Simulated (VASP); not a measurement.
# TiN (Fm-3m) in VASP: elastic constants with LDA

Aim: the elastic constants of TiN with LDA.

Program: VASP 6.6.1. These are calculated values, not measurements. Logs are shortened: lines on timing, memory, paths and dates and some standing lists are left out, and cuts for length are marked.

### 1 The cell of the first run

It takes space group Fm-3m (No. 225, cubic). Conventional cell: a = 4.173 Å, b = 4.173 Å, c = 4.173 Å, α = 90.00°, β = 90.00°, γ = 90.00°. Ti (site symmetry m-3m) has 6 N at 2.09 Å within 2.8 Å. Within 2.8 Å of N (site symmetry m-3m) lie 6 Ti at 2.09 Å.

### 2 Elastic constants, LDA

The input, INCAR:

```
  ALGO = Normal
  EDIFF = 1E-8
  ENCUT = 600
  IBRION = 6
  ISIF = 3
  ISMEAR = -1
  LASPH = True
  LCHARG = False
  LREAL = False
  LWAVE = False
  NELM = 60
  NFREE = 2
  NSW = 1
  POTIM = 0.015
  PREC = Accurate
  SIGMA = 0.15
```

The input, KPOINTS:

```
k-points
0
Gamma
  24 24 24
```

The input, POSCAR:

```
TiN
1.0
    0.0000000000      2.0866062229      2.0866062229
    2.0866062229      0.0000000000      2.0866062229
    2.0866062229      2.0866062229      0.0000000000
Ti N
1 1
Direct
    0.0000000000      0.0000000000      0.0000000000
    0.5000000000      0.5000000000      0.5000000000
```

Potentials or basis: VASP PAW LDA potentials, release 64 (Ti_sv, N).

Command:

```bash
$ cat potpaw_LDA.64/Ti_sv/POTCAR potpaw_LDA.64/N/POTCAR > POTCAR
$ mpirun -np 1 vasp_std > vasp.out
```

OUTCAR:

```text
EDIFF = 1E-8
   ENCUT = 600
   IBRION = 6
   ISIF = 3
   ISMEAR = -1
   LASPH = True
   LREAL = False
   NELM = 60
   NFREE = 2
   NSW = 1
   POTIM = 0.015
   PREC = Accurate

 ion  position               nearest neighbor table
   1  0.000  0.000  0.000-   2 2.09   2 2.09   2 2.09   2 2.09   2 2.09   2 2.09
   2  0.500  0.500  0.500-   1 2.09   1 2.09   1 2.09   1 2.09   1 2.09   1 2.09

  LATTYP: Found a face centered cubic cell.
 ALAT       =     4.1732124458

  Lattice vectors:

 A1 = (   0.0000000000,   2.0866062229,   2.0866062229)
 A2 = (   2.0866062229,   0.0000000000,   2.0866062229)
 A3 = (   2.0866062229,   2.0866062229,   0.0000000000)

Analysis of symmetry for initial positions (statically):
=====================================================================
 Subroutine PRICEL returns:
 Original cell was already a primitive cell.

 Routine SETGRP: Setting up the symmetry group for a
 face centered cubic supercell.

 Subroutine GETGRP returns: Found 48 space group operations
 (whereof 48 operations were pure point group operations)
 out of a pool of 48 trial point group operations.

The static configuration has the point symmetry O_h .

Analysis of symmetry for dynamics (positions and initial velocities):
=====================================================================
 Subroutine PRICEL returns:
 Original cell was already a primitive cell.

 Routine SETGRP: Setting up the symmetry group for a
 face centered cubic supercell.

 Subroutine GETGRP returns: Found 48 space group operations
 (whereof 48 operations were pure point group operations)
 out of a pool of 48 trial point group operations.

The dynamic configuration has the point symmetry O_h .

[... 691 lines left out ...]
  band No.  band energies     occupation
      1     -45.0920      2.00000
      2     -22.3059      2.00000
      3     -21.6050      2.00000
      4     -21.6042      2.00000
      5      -2.6572      2.00000
      6       3.6978      2.00000
      7       6.1578      2.00000
      8       6.2329      2.00000
      9      13.4434      0.00004
     10      13.6538      0.00001
     11      14.2404      0.00000
     12      17.6934      0.00000

 [... further k-points ...]

------------------------ aborting loop because EDIFF is reached ----------------------------------------

  FORCE on cell =-STRESS in cart. coord.  units (eV):
  Direction    XX          YY          ZZ          XY          YZ          ZX
  --------------------------------------------------------------------------------------
  -------------------------------------------------------------------------------------
  Total        0.1240981      0.1111374      0.1111374     -0.0000000      0.0000000     -0.0000000
  in kB       10.9426929      9.7998433      9.7998433     -0.0000000      0.0000000     -0.0000000
  external PRESSURE =      10.1807932 kB  Pullay stress =       0.0000000 kB
[... 17 lines left out ...]
  FREE ENERGIE OF THE ION-ELECTRON SYSTEM (eV)
  ---------------------------------------------------
  free  energy   TOTEN  =       -21.7000077846 eV

  energy  without entropy=      -21.6415135459  energy(sigma->0) =      -21.67076067

 INTERNAL STRAIN TENSORS FROM STRAINED CELLS
 ============================================

 INTERNAL STRAIN TENSOR FOR ION    1 for displacements in x,y,z  (eV/Angst):
          X           Y           Z          XY          YZ          ZX
  --------------------------------------------------------------------------------
  x    -0.00000     0.00000    -0.00000    -0.00000    -0.00000     0.00000
  y     0.00000    -0.00000     0.00000     0.00000    -0.00000     0.00000
  z    -0.00000    -0.00000     0.00000     0.00000     0.00000     0.00000

 INTERNAL STRAIN TENSORS FROM DISPLACED ATOMS
 ============================================

 INTERNAL STRAIN TENSOR FOR ION    1 for displacements in x,y,z  (eV/Angst):
          X           Y           Z          XY          YZ          ZX
  --------------------------------------------------------------------------------
  x     0.00000     0.00000     0.00000     0.00000     0.00000     0.00000
  y     0.00000     0.00000     0.00000     0.00000     0.00000     0.00000
  z     0.00000     0.00000     0.00000     0.00000     0.00000     0.00000

 INTERNAL STRAIN TENSOR FOR ION    2 for displacements in x,y,z  (eV/Angst):
          X           Y           Z          XY          YZ          ZX
  --------------------------------------------------------------------------------
  x     0.00000     0.00000     0.00000     0.00000     0.00000     0.00000
  y     0.00000     0.00000     0.00000     0.00000     0.00000     0.00000
  z     0.00000     0.00000     0.00000     0.00000     0.00000     0.00000

 Eigenvectors and eigenvalues of the dynamical matrix
 ----------------------------------------------------

   1 f  =   16.541386 THz   103.932591 2PiTHz  551.761230 cm-1    68.409643 meV
             X         Y         Z           dx          dy          dz
      0.000000  0.000000  0.000000     0.000000    0.305266   -0.364793
      2.086606  2.086606  2.086606     0.000000   -0.564509    0.674588
[... 21 lines left out ...]
   6 f/i=    0.000084 THz     0.000528 2PiTHz    0.002801 cm-1     0.000347 meV
             X         Y         Z           dx          dy          dz
      0.000000  0.000000  0.000000     0.621988    0.606654    0.137262
      2.086606  2.086606  2.086606     0.336349    0.328056    0.074226

--------------------------------------------------------------------------------------------------------

 ELASTIC MODULI CONTR FROM IONIC RELAXATION (kBar)
 Direction    XX          YY          ZZ          XY          YZ          ZX
 --------------------------------------------------------------------------------
 XX           0.0000      0.0000      0.0000      0.0000      0.0000      0.0000
 YY           0.0000      0.0000      0.0000      0.0000      0.0000      0.0000
 ZZ           0.0000      0.0000      0.0000      0.0000      0.0000      0.0000
 XY           0.0000      0.0000      0.0000      0.0000      0.0000      0.0000
 YZ           0.0000      0.0000      0.0000      0.0000      0.0000      0.0000
 ZX           0.0000      0.0000      0.0000      0.0000      0.0000      0.0000
 --------------------------------------------------------------------------------

 TOTAL ELASTIC MODULI (kBar)
 Direction    XX          YY          ZZ          XY          YZ          ZX
 --------------------------------------------------------------------------------
 XX        6919.6846   1320.9167   1320.9167      0.0000      0.0000     -0.0000
 YY        1320.9167   6919.6846   1320.9167      0.0000      0.0000      0.0000
 ZZ        1320.9167   1320.9167   6919.6846      0.0000     -0.0000      0.0000
 XY           0.0000      0.0000      0.0000   1771.8263      0.0000      0.0000
 YZ           0.0000      0.0000     -0.0000      0.0000   1771.8263      0.0000
 ZX          -0.0000      0.0000      0.0000      0.0000      0.0000   1771.8263
 --------------------------------------------------------------------------------
```

OSZICAR:

```text
N       E                     dE             d eps       ncg     rms          rms(c)
DAV:   1     0.150112642951E+03    0.15011E+03   -0.97124E+03  9912   0.187E+03
DAV:   2    -0.132031590525E+02   -0.16332E+03   -0.15624E+03 10364   0.440E+02
DAV:   3    -0.260834063765E+02   -0.12880E+02   -0.12538E+02 12192   0.119E+02
[... 210 lines left out ...]
DAV:   4    -0.217000159401E+02    0.85485E-05   -0.32174E-04 29696   0.202E-01    0.280E-02
DAV:   5    -0.217000114408E+02    0.44992E-05   -0.10920E-05 29160   0.357E-02    0.199E-02
DAV:   6    -0.217000077810E+02    0.36598E-05   -0.87835E-06 31816   0.290E-02    0.232E-03
DAV:   7    -0.217000077823E+02   -0.12910E-08   -0.10840E-06 27412   0.109E-02    0.153E-03
DAV:   8    -0.217000077846E+02   -0.23340E-08   -0.41352E-08 29884   0.227E-03
  17 F= -.21700008E+02 E0= -.21670761E+02  d E =-.584942E-01
```

Wall time 2.1 h (1 thread of Oxide Virtual Turin-like, shared host); peak memory 1.6 GiB.

What came out:

```yaml
Elastic_constants_C11_C12_C44: 692, 132, 177 GPa
Voigt_bulk_modulus: 319 GPa
Highest_phonon_frequency_at_Γ: 552 cm⁻¹
```

Phonon frequencies in cm⁻¹ (negative: imaginary):
```csv
q point,frequencies
"(0.000, 0.000, 0.000)",0 0 0 552 552 552
```

Elastic tensor in Voigt notation (GPa, in the Cartesian axes of the cell as first typed):
```
692 132 132   0   0   0
132 692 132   0   0   0
132 132 692   0   0   0
  0   0   0 177   0   0
  0   0   0   0 177   0
  0   0   0   0   0 177
```

Clamped-ion elastic tensor (GPa):
```
692 132 132   0   0   0
132 692 132   0   0   0
132 132 692   0   0   0
  0   0   0 177   0   0
  0   0   0   0 177   0
  0   0   0   0   0 177
```

Refining the calculation:

There is a warning in the output of the VASP run above:

```
Your highest band is occupied at some k-points! Unless you are
performing a calculation for an insulator or semiconductor, without
unoccupied bands, you have included TOO FEW BANDS!! Please increase
the parameter NBANDS in file INCAR to ensure that the highest band
is unoccupied at all k-points. It is always recommended to include
a few unoccupied bands to accelerate the convergence of
molecular-dynamics runs (even for insulators or semiconductors),
since the presence of unoccupied bands improves wavefunction
prediction and helps to suppress 'band-crossings'.
```

With 12 bands the highest one wasn't always empty. A run without an empty band can't tell whether further states should be occupied, and if they should, its results are off.

The run was repeated with this line in the INCAR, and nothing else changed:

```
NBANDS = 18
```

The warning no longer appears.

|  | first run | second run |
| --- | --- | --- |
| lowest mode of the calculated cell (cm⁻¹) | 0 | 0 |
| highest mode of the calculated cell (cm⁻¹) | 552 | 552 |

Here the values hardly move, which could only be known by checking.

Both runs used VASP 6.6.1, the later one in a build with local bug fixes. The second took 94 min on one core of an Intel Xeon Platinum 8375C, on a shared host.
